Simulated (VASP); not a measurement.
The system is Pt.

```
Pt
1.0
     2.74984    0.00000    0.00000
    -1.37492    2.38143    0.00000
     0.00000    0.00000    9.88865
Pt
4
Cartesian
  0.0000 1.5876 1.1755
  1.3749 0.7938 6.1198
  0.0000 1.5876 3.7689
  1.3749 0.7938 8.7132
```

The cell was built by a generator and needn't be a form met in nature.

* Program: VASP 6.6.1
* Task: relaxation of cell and atoms
* Functional: PBE
* Potentials or basis: VASP PAW PBE potentials, release 64 (Pt)
* Cutoff: 600 eV
* k mesh: 9 × 9 × 2
* Occupations: gaussian, width 0.1 eV
* Spin: no spin polarisation

At the start: pressure -0.1 GPa; volume 16.19 Å³/atom.

Question: How do energy, volume and symmetry change on relaxing?

Answer: Over 5 steps the energy falls by 3.2 meV/atom and the volume is 16.21 Å³/atom (+0.1 %); space group P6_3/mmc (No. 194, to 0.05 Å).

The path:
| step | energy change (eV) | largest force (eV/Å) | pressure (GPa) | volume (Å³) |
| --- | --- | --- | --- | --- |
| 1 | 0.0000 | 0.0043 | -0.10 | 64.76 |
| 2 | -0.0109 | 0.1000 | 0.56 | 64.65 |
| 3 | -0.0125 | 0.0792 | 0.33 | 64.68 |
| 4 | -0.0126 | 0.0055 | -0.72 | 64.97 |
| 5 | -0.0129 | 0.0331 | -0.24 | 64.83 |

Final structure:
```
CELL_PARAMETERS angstrom
2.73375 0.00000 0.00000
-1.36688 2.36750 0.00000
0.00000 0.00000 10.01740
ATOMIC_POSITIONS crystal
Pt 0.33333 0.66667 0.11905
Pt 0.66667 0.33333 0.61905
Pt 0.33333 0.66667 0.38095
Pt 0.66667 0.33333 0.88095
```

The PBE cell relaxation behind this (4 atoms in its input) took 2 min (wall time) on one MPI rank of Intel Xeon Platinum 8259CL (Skylake/Cascade Lake). Launch command: `mpirun -np 1 vasp_std > vasp.out`. The host was shared with other jobs, which can slow a run.

Checking the settings:

The output of the VASP run above holds a warning:

```
Your highest band is occupied at some k-points! Unless you are
performing a calculation for an insulator or semiconductor, without
unoccupied bands, you have included TOO FEW BANDS!! Please increase
the parameter NBANDS in file INCAR to ensure that the highest band
is unoccupied at all k-points. It is always recommended to include
a few unoccupied bands to accelerate the convergence of
molecular-dynamics runs (even for insulators or semiconductors),
since the presence of unoccupied bands improves wavefunction
prediction and helps to suppress 'band-crossings'.
```

With 24 bands the highest one wasn't always empty. A run without an empty band can't tell whether further states should be occupied, and if they should, its results are off.

The run was repeated with this line in the INCAR, and nothing else changed:

```
NBANDS = 34
```

The warning no longer appears.

|  | first run | second run |
| --- | --- | --- |
| relaxed volume per atom (Å³) | 16.21 | 16.21 |
| relaxed length of the first cell vector (Å) | 2.734 | 2.734 |
| relaxed length of the third cell vector (Å) | 10.017 | 10.017 |

Here the values hardly move, which could only be known by checking.

Both runs used VASP 6.6.1, the later one in a build with local bug fixes. The second took 102 s on one core of an Intel Xeon 6975P-C, on a shared host.
